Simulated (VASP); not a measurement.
Set up this calculation in VASP 6.6.1, as the native input.

```
Task                   : relaxation of cell and atoms
Functional             : PBE
Potentials or basis    : VASP PAW PBE potentials, release 64 (Ru_pv, Ir)
Cutoff                 : 600 eV
k mesh                 : 18 × 18 × 4
Occupations            : gaussian, width 0.1 eV
Spin                   : no spin polarisation
Dipole correction      : no
Further INCAR settings : ALGO = Fast; EDIFF = 1e-06; IBRION = 2; EDIFFG = -0.01; NSW = 100; ISIF = 3
```

The structure of Ir5Ru lies in POSCAR:

```
Ir5Ru
1.0
    2.7274461000      0.0000000000      0.0000000000
   -1.3637231000      2.3620377000      0.0000000000
    0.0000000000      0.0000000000     13.3892047000
Ru Ir
1 5
Direct
    0.0000000000      0.0000000000      0.5000000000
    0.3333333000      0.6666667000      0.8331110000
    0.6666667000      0.3333333000      0.6638260000
    0.3333333000      0.6666667000      0.3361740000
    0.6666667000      0.3333333000      0.1668890000
    0.0000000000      0.0000000000      0.0000000000
```

These files were run (other wordings do the same):

INCAR

```
PREC     = Accurate       # precision mode
ENCUT    = 600            # plane-wave cutoff, eV
EDIFF    = 1E-6           # SCF threshold, eV
ISMEAR   = 0              # smearing method
SIGMA    = 0.1            # smearing width, eV
LREAL    = F              # projectors in reciprocal space
LASPH    = T              # aspherical terms in the spheres
NELM     = 60             # most SCF steps
ALGO     = Fast           # electronic algorithm
ISIF     = 3              # what is computed and relaxed
LWAVE    = F              # write WAVECAR
LCHARG   = F              # write CHGCAR
GGA      = PE             # functional
IBRION   = 2              # ionic algorithm
NSW      = 100            # ionic steps
EDIFFG   = -0.01          # ionic threshold
```

KPOINTS

```
regular mesh
0
Gamma
  18 18 4
```

Potentials or basis: VASP PAW PBE potentials, release 64 (Ru_pv, Ir).

Launch:

```sh
$ cat potpaw_PBE.64/Ru_pv/POTCAR potpaw_PBE.64/Ir/POTCAR > POTCAR
$ mpirun -np 1 vasp_std > vasp.out
```

It gave:

```
Relaxed volume                        : 14.40 Å³/atom
Relaxed cell                          : a = 2.729 Å, b = 2.729 Å, c = 13.395 Å, α = 90.00°, β = 90.00°, γ = 120.00°
Space group after relaxing (to 0.1 Å) : P-3m1 (No. 164)
Energy gained by relaxing             : 0.2 meV/atom
Ionic steps                           : 5
Pressure after relaxing               : 0.0 GPa
Largest force after relaxing          : 0.004 eV/Å
```

Caveat: the highest band isn't always empty, so the run may have too few bands.

Wall time 67 min on 1 thread of Oxide Virtual Turin-like Processor (shared host), peak memory 0.57 GiB.

A second look at the settings:

There is a warning in the output of the VASP run above:

```
Your highest band is occupied at some k-points! Unless you are
performing a calculation for an insulator or semiconductor, without
unoccupied bands, you have included TOO FEW BANDS!! Please increase
the parameter NBANDS in file INCAR to ensure that the highest band
is unoccupied at all k-points. It is always recommended to include
a few unoccupied bands to accelerate the convergence of
molecular-dynamics runs (even for insulators or semiconductors),
since the presence of unoccupied bands improves wavefunction
prediction and helps to suppress 'band-crossings'.
```

With 35 bands the highest one wasn't always empty. A run without an empty band can't tell whether further states should be occupied, and if they should, its results are off.

The run was repeated with this line in the INCAR, all else as before:

```
NBANDS = 49
```

The warning no longer appears.

|  | first run | second run |
| --- | --- | --- |
| relaxed volume per atom (Å³) | 14.40 | 14.40 |
| relaxed length of the first cell vector (Å) | 2.729 | 2.729 |
| relaxed length of the third cell vector (Å) | 13.395 | 13.395 |

Here the values hardly move, which could only be known by checking.

Both runs used VASP 6.6.1, the later one in a build with local bug fixes. The second took 52 min on one core of an Intel Xeon Platinum 8375C, on a shared host.
